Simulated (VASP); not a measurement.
# ZnCd3Se3S (P1) in VASP: relaxation of cell and atoms with PBE

Aim: the relaxation of cell and atoms of ZnCd3Se3S with PBE.

Everything below comes from runs of VASP 6.6.1. Logs are shortened: lines on timing, memory, paths and dates and some standing lists are left out, and cuts for length are marked.

## Step 1: Starting point

The typed cell holds 8 atoms: a = 4.231 Å, b = 4.231 Å, c = 12.097 Å, α = 90.84°, β = 90.05°, γ = 89.89°.

The cell was built by a generator and needn't be a form met in nature.

## Step 2: Relaxation of cell and atoms, PBE

Input file INCAR:

```
PREC = Normal
ENCUT = 520
EDIFF = 1E-5
ISMEAR = 0
SIGMA = 0.05
LREAL = Auto
LASPH = T
NELM = 80
ALGO = Fast
ISIF = 3
LWAVE = F
LCHARG = F
GGA = PE
IBRION = 2
NSW = 110
EDIFFG = -0.03
ISYM = 0
```

Input file KPOINTS:

```
Automatic mesh
0
Gamma
  4 4 2
```

Input file POSCAR:

```
ZnCd3Se3S
1.0
    4.2308572200      0.0039496300     -0.0019129900
    0.0039728900      4.2305209500     -0.0308771400
   -0.0054900800     -0.0880954600     12.0964592200
Zn Cd Se S
1 3 3 1
Direct
    0.9834510800      0.0040729800      0.0035532100
    0.0099654200      0.0053158400      0.4950906500
    0.5387238700      0.4906045900      0.2331893000
    0.4602538900      0.4957123000      0.7870339200
    0.0155467500      0.5124907100      0.6260663000
    0.4973263400      0.0115445600      0.3864000200
    0.9917741700      0.4831648800      0.0988705800
    0.4587174900      0.0090781300      0.8995208300
```

Potentials or basis: VASP PAW PBE potentials, release 64 (Zn, Cd, Se, S).

Command:

```bash
> cat potpaw_PBE.64/Zn/POTCAR potpaw_PBE.64/Cd/POTCAR potpaw_PBE.64/Se/POTCAR potpaw_PBE.64/S/POTCAR > POTCAR
> mpirun -np 1 vasp_std > vasp.out
```

OUTCAR:

```text
PREC = Normal
   ENCUT = 520
   EDIFF = 1E-5
   ISMEAR = 0
   LREAL = Auto
   LASPH = T
   NELM = 80
   ISIF = 3
   GGA = PE
   IBRION = 2
   NSW = 110
   EDIFFG = -0.03
   ISYM = 0

 ion  position               nearest neighbor table
   1  0.983  0.004  0.004-   7 2.32   8 2.37   7 2.50   8 2.55
   2  0.010  0.005  0.495-   6 2.45   6 2.54   5 2.64   5 2.65
   3  0.539  0.491  0.233-   7 2.51   6 2.77   7 2.83   6 2.86
   4  0.460  0.496  0.787-   8 2.48   8 2.55   5 2.71   5 3.05
   5  0.016  0.512  0.626-   2 2.64   2 2.65   4 2.71   4 3.05
   6  0.497  0.012  0.386-   2 2.45   2 2.54   3 2.77   3 2.86
   7  0.992  0.483  0.099-   1 2.32   1 2.50   3 2.51   3 2.83
   8  0.459  0.009  0.900-   1 2.37   4 2.48   4 2.55   1 2.55

IMPORTANT INFORMATION: All symmetrisations will be switched off!
NOSYMM: (Re-)initialisation of all symmetry stuff for point group C_1.

----------------------------------------------------------------------------------------

                                     Primitive cell

  volume of cell :     216.4995

  direct lattice vectors                    reciprocal lattice vectors
     4.230857220  0.003949630 -0.001912990     0.236358975 -0.000221194  0.000105663
     0.003972890  4.230520950 -0.030877140    -0.000219899  0.236390279  0.001721471
    -0.005490080 -0.088095460 12.096459220     0.000036818  0.000603369  0.082673230

  length of vectors
     4.230859496  4.230635495 12.096781250     0.236359102  0.236396649  0.082675440

  position of ions in fractional coordinates (direct lattice)
     0.983451080  0.004072980  0.003553210
     0.009965420  0.005315840  0.495090650
     0.538723870  0.490604590  0.233189300
     0.460253890  0.495712300  0.787033920
     0.015546750  0.512490710  0.626066300
     0.497326340  0.011544560  0.386400020
     0.991774170  0.483164880  0.098870580
     0.458717490  0.009078130  0.899520830

  ion indices of the primitive-cell ions
   primitive index   ion index
                 1           1
                 2           2
                 3           3
                 4           4
                 5           5
                 6           6
                 7           7
                 8           8

----------------------------------------------------------------------------------------

 KPOINTS: Automatic mesh

Automatic generation of k-mesh.
 Grid dimensions read from file:
 generate k-points for:    4    4    2

 Generating k-lattice:

  Cartesian coordinates                     Fractional coordinates (reciprocal lattice)
     0.059089744 -0.000055298  0.000026416     0.250000000  0.000000000 -0.000000000
    -0.000054975  0.059097570  0.000430368    -0.000000000  0.250000000  0.000000000
     0.000018409  0.000301685  0.041336615     0.000000000 -0.000000000  0.500000000

  Length of vectors
     0.059089776  0.059099162  0.041337720

  Shift w.r.t. Gamma in fractional coordinates (k-lattice)
     0.000000000  0.000000000  0.000000000

 Subroutine IBZKPT returns following result:
 ===========================================

 Found     20 irreducible k-points:

 Following reciprocal coordinates:
            Coordinates               Weight
  0.000000  0.000000  0.000000      1.000000
  0.250000  0.000000 -0.000000      2.000000
  0.500000  0.000000 -0.000000      1.000000
  0.000000  0.250000  0.000000      2.000000
  0.250000  0.250000  0.000000      2.000000
  0.500000  0.250000  0.000000      2.000000
[... 12 lines left out ...]
  0.250000  0.500000  0.500000      2.000000
  0.500000  0.500000  0.500000      1.000000
   k-points           NKPTS =     20   k-points in BZ     NKDIM =     20   number of bands    NBANDS=     43
   number of dos      NEDOS =    301   number of ions     NIONS =      8
   total plane-waves  NPLWV =  40320
   dimension x,y,z NGX =    24 NGY =   24 NGZ =   70
   dimension x,y,z NGXF=    48 NGYF=   48 NGZF=  140
   ions per type =               1   3   3   1
   NGX,Y,Z   is equivalent  to a cutoff of   9.43,  9.43,  9.62 a.u.
   NGXF,Y,Z  is equivalent  to a cutoff of  18.86, 18.86, 19.24 a.u.
 SYSTEM =  unknown system
   PREC   = normal    normal or accurate (medium, high low for compatibility)
   ISTART =      0    job   : 0-new  1-cont  2-samecut
   ICHARG =      2    charge: 1-file 2-atom 10-const
   ISPIN  =      1    spin polarized calculation?
   LNONCOLLINEAR =      F non collinear calculations
   LSORBIT =      F    spin-orbit coupling
   LASPH  =      T    aspherical Exc in radial PAW
   ENCUT  =  520.0 eV  38.22 Ry    6.18 a.u.   7.87  7.87 22.49*2*pi/ulx,y,z
   NELM   =     80;   NELMIN=  2; NELMDL= -5     # of ELM steps
   EDIFF  = 0.1E-04   stopping-criterion for ELM
   LREAL  =      T    real-space projection
   EDIFFG = -.3E-01   stopping-criterion for IOM
   NSW    =    110    number of steps for IOM
   IBRION =      2    ionic relax: 0-MD 1-quasi-New 2-CG
   NFREE  =      1    steps in history (QN), initial steepest desc. (CG)
   ISIF   =      3    stress and relaxation
   ISYM   =      0    0-nonsym 1-usesym 2-fastsym
   POTIM  = 0.5000    time-step for ionic-motion
   TEBEG  =    0.0;   TEEND  =   0.0 temperature during run
   PSTRESS=    0.0 pullay stress
   NELECT =      72.0000    total number of electrons
   NUPDOWN=      -1.0000    fix difference up-down
   EMIN   =  10.00;   EMAX   =-10.00  energy-range for DOS
   EFERMI =   0.00;   METHOD = LEGACY
   ISMEAR =     0;   SIGMA  =   0.05  broadening in eV -4-tet -1-fermi 0-gaus
   EFERMI_NEDOS =   21; number of points for ismear=-14 and -15
   IALGO  =     68    algorithm
   IMIX   =      4    mixing-type and parameters
     AMIX     =   0.40;   BMIX     =  1.00
     AMIX_MAG =   1.60;   BMIX_MAG =  1.00
  volume/ion in A,a.u.               =      27.06       182.63
  Fermi-wavevector in a.u.,A,eV,Ry     =   1.134227  2.143378 17.503502  1.286471
  Thomas-Fermi vector in A             =   2.270931
   LORBIT       =      0    0 simple, 1 ext, 2 COOP (PROOUT), +10 PAW based schemes
   GGA     = PE    functional components
   LHFCALC =     F    Hartree Fock is set to
   AEXX    =    0.0000 exact exchange contribution
   IVDW    =     0    specifies the selected vdW correction
   LEPSILON=     F    determine dielectric tensor
   LRPA    =     F    only Hartree local field effects (RPA)
 conjugate gradient relaxation of ions
 non-spin polarized calculation
 RMM-DIIS sequential band-by-band and
 Gauss-broadening in eV      SIGMA  =   0.05
  energy-cutoff  :      520.00
  volume of cell :      216.50
 maximum number of plane-waves:      5864
   NGX = 15   NGY = 15   NGZ = 45

--------------------------------------- Ionic step        1  -------------------------------------------

 number of electron      71.9999973 magnetization

 Free energy of the ion-electron system (eV)
  ---------------------------------------------------
  entropy T*S    EENTRO =        -0.00000866
  ext. energy  EPLUGINS =         0.00000000
  ---------------------------------------------------
  free energy    TOTEN  =       -22.20161053 eV

  energy without entropy =      -22.20160187  energy(sigma->0) =      -22.20160620

------------------------ aborting loop because EDIFF is reached ----------------------------------------

  FORCE on cell =-STRESS in cart. coord.  units (eV):
  Direction    XX          YY          ZZ          XY          YZ          ZX
  --------------------------------------------------------------------------------------
  -------------------------------------------------------------------------------------
  Total        3.6330028      2.4851314      1.3409188      0.0072457      0.8780174     -1.9371227
  in kB       26.8855784     18.3909007      9.9233003      0.0536209      6.4976569    -14.3354318
  external PRESSURE =      18.3999265 kB  Pullay stress =       0.0000000 kB
[... 107 lines left out ...]
  FREE ENERGIE OF THE ION-ELECTRON SYSTEM (eV)
  ---------------------------------------------------
  free  energy   TOTEN  =       -22.7644991099 eV

  energy  without entropy=      -22.7644991099  energy(sigma->0) =      -22.76449911

[... ionic steps 4 to 28 ...]

--------------------------------------- Ionic step       29  -------------------------------------------

 number of electron      71.9999983 magnetization

------------------------ aborting loop because EDIFF is reached ----------------------------------------

  FORCE on cell =-STRESS in cart. coord.  units (eV):
  Direction    XX          YY          ZZ          XY          YZ          ZX
  --------------------------------------------------------------------------------------
  -------------------------------------------------------------------------------------
  Total       -0.1139495     -0.0459916     -0.0649071     -0.0027143      0.0127268     -0.0202592
  in kB       -0.8357523     -0.3373212     -0.4760553     -0.0199079      0.0933438     -0.1485892
  external PRESSURE =      -0.5497096 kB  Pullay stress =       0.0000000 kB
[... 69 lines left out ...]
  energy  without entropy=      -23.0293881849  energy(sigma->0) =      -23.02938818

--------------------------------------- Ionic step       31  -------------------------------------------

 number of electron      71.9999982 magnetization

 Free energy of the ion-electron system (eV)
  ---------------------------------------------------
  entropy T*S    EENTRO =        -0.00000000
  ext. energy  EPLUGINS =         0.00000000
  ---------------------------------------------------
  free energy    TOTEN  =       -23.02940410 eV

  energy without entropy =      -23.02940410  energy(sigma->0) =      -23.02940410

 E-fermi :   1.1068     XC(G=0):  -8.8320

 val. band max:        0.8848770705   @ k =   0.0000   0.0000   0.0000
 cond. band min:       1.5194056002   @ k =   0.0000   0.0000   0.0000
 fundamental gap:      0.6345285297
 Fermi energy:         1.1068050150

 k-point     1 :       0.0000    0.0000    0.0000
  band No.  band energies     occupation
      1     -11.6618      2.00000
      2     -11.3494      2.00000
      3     -11.2498      2.00000
      4     -10.9936      2.00000
      5      -6.9116      2.00000
      6      -6.9071      2.00000
[... 944 lines left out ...]
  FREE ENERGIE OF THE ION-ELECTRON SYSTEM (eV)
  ---------------------------------------------------
  free  energy   TOTEN  =       -23.0294040956 eV

  energy  without entropy=      -23.0294040956  energy(sigma->0) =      -23.02940410

 reached required accuracy - stopping structural energy minimisation
```

Run time: 16 min. Hardware: 1 thread of Intel Xeon Platinum 8488C (Sapphire Rapids), shared host; peak memory 0.28 GiB.

What came out:

- Free energy: -23.0294 eV
- Relaxed volume: 27.23 Å³/atom
- Relaxed cell: a = 4.238 Å, b = 4.265 Å, c = 12.053 Å, α = 90.05°, β = 90.02°, γ = 90.00°
- Space group after relaxing (to 0.05 Å): Pm (No. 6)
- Energy gained by relaxing: 103.5 meV/atom
- Ionic steps: 31
- Pressure after relaxing: 0.1 GPa
- Largest force after relaxing: 0.018 eV/Å
- Band gap on the k mesh: 0.63 eV, direct

Forces in eV/Å, atoms in the order of the input:
```
Zn  -0.002  0.004 -0.001
Cd  -0.008  0.000  0.000
Cd   0.003  0.014 -0.011
Cd   0.010  0.009  0.009
Se   0.002 -0.012 -0.010
Se  -0.014 -0.005 -0.006
Se   0.001 -0.001  0.006
S    0.008 -0.009  0.012
```

Step by step:
```
step  energy change (eV)  largest force (eV/Å)  pressure (GPa)  volume (Å³)
   1              0.0000                2.4482            1.84       216.50
   2             -0.5434                0.8289           -1.22       226.34
   3             -0.5629                0.6473           -1.68       228.70
   4             -0.7146                0.6280           -0.31       220.53
   5             -0.7385                0.5935            0.73       215.58
   6             -0.7902                0.2991            0.37       216.64
   7             -0.7919                0.3023            0.34       216.84
   8             -0.8097                0.1759           -0.26       219.16
   9             -0.8104                0.1437           -0.34       219.61
  10             -0.8159                0.1178            0.00       217.89
  11             -0.8160                0.1345            0.22       217.26
  12             -0.8161                0.1319            0.14       217.53
  13             -0.8191                0.1057            0.08       217.77
  14             -0.8211                0.0938            0.00       218.14
  15             -0.8233                0.0587           -0.04       218.35
  16             -0.8235                0.0551           -0.04       218.41
  17             -0.8233                0.0727           -0.06       218.53
  18             -0.8235                0.0597           -0.07       218.43
  19             -0.8247                0.0581            0.11       217.80
  20             -0.8248                0.0614            0.15       217.70
  21             -0.8258                0.0529            0.01       218.14
  22             -0.8260                0.0641           -0.06       218.44
  23             -0.8269                0.0451           -0.05       218.44
  24             -0.8272                0.0470           -0.07       218.45
  25             -0.8274                0.0599           -0.04       218.45
  26             -0.8274                0.0557           -0.07       218.45
  27             -0.8274                0.0586           -0.05       218.45
  28             -0.8274                0.0565           -0.06       218.45
  29             -0.8274                0.0568           -0.05       218.45
  30             -0.8278                0.0324            0.03       218.02
  31             -0.8278                0.0182            0.10       217.87
```

Final structure:
```cif
data_structure
_symmetry_space_group_name_H-M 'P 1'
_symmetry_Int_Tables_number 1
_cell_length_a 4.2381
_cell_length_b 4.2651
_cell_length_c 12.0529
_cell_angle_alpha 90.049
_cell_angle_beta 90.018
_cell_angle_gamma 90.005
_cell_volume 217.87
loop_
_atom_site_label
_atom_site_type_symbol
_atom_site_fract_x
_atom_site_fract_y
_atom_site_fract_z
_atom_site_occupancy
Zn1 Zn 0.99247 0.00026 0.99456 1
Cd1 Cd 0.99917 0.00379 0.50743 1
Cd2 Cd 0.49733 0.50083 0.23976 1
Cd3 Cd 0.48879 0.49990 0.77450 1
Se1 Se 0.99039 0.50365 0.64047 1
Se2 Se 0.49843 0.00201 0.37284 1
Se3 Se 0.99674 0.50070 0.10470 1
S1 S 0.49243 0.00085 0.89547 1
```

Follow-up:

The output of the VASP run above holds a warning:

```
You have a (more or less) 'small supercell' and for smaller cells
it is recommended to use the reciprocal-space projection scheme!
The real-space optimization is not efficient for small cells and it
is also less accurate ...
Therefore, set LREAL=.FALSE. in the INCAR file.
```

LREAL = Auto evaluates the projectors on a real-space grid. That approximation is meant to save time in large cells, and LREAL = .FALSE. avoids its error.

So the calculation was run again with this line in the INCAR, all else as before:

```
LREAL = .FALSE.
```

The warning no longer appears.

|  | first run | second run |
| --- | --- | --- |
| energy per atom, σ → 0 (eV) | -2.8787 | -2.8787 |
| relaxed volume per atom (Å³) | 27.23 | 27.28 |
| relaxed length of the first cell vector (Å) | 4.238 | 4.240 |
| relaxed length of the second cell vector (Å) | 4.265 | 4.272 |
| relaxed length of the third cell vector (Å) | 12.053 | 12.046 |
| gap on the k mesh (eV) | 0.63 | 0.63 |

Here the values hardly move, which could only be known by checking.

Both runs used VASP 6.6.1, the later one in a build with local bug fixes. The second took 20 min on one core of an Intel Xeon Platinum 8375C, on a shared host.
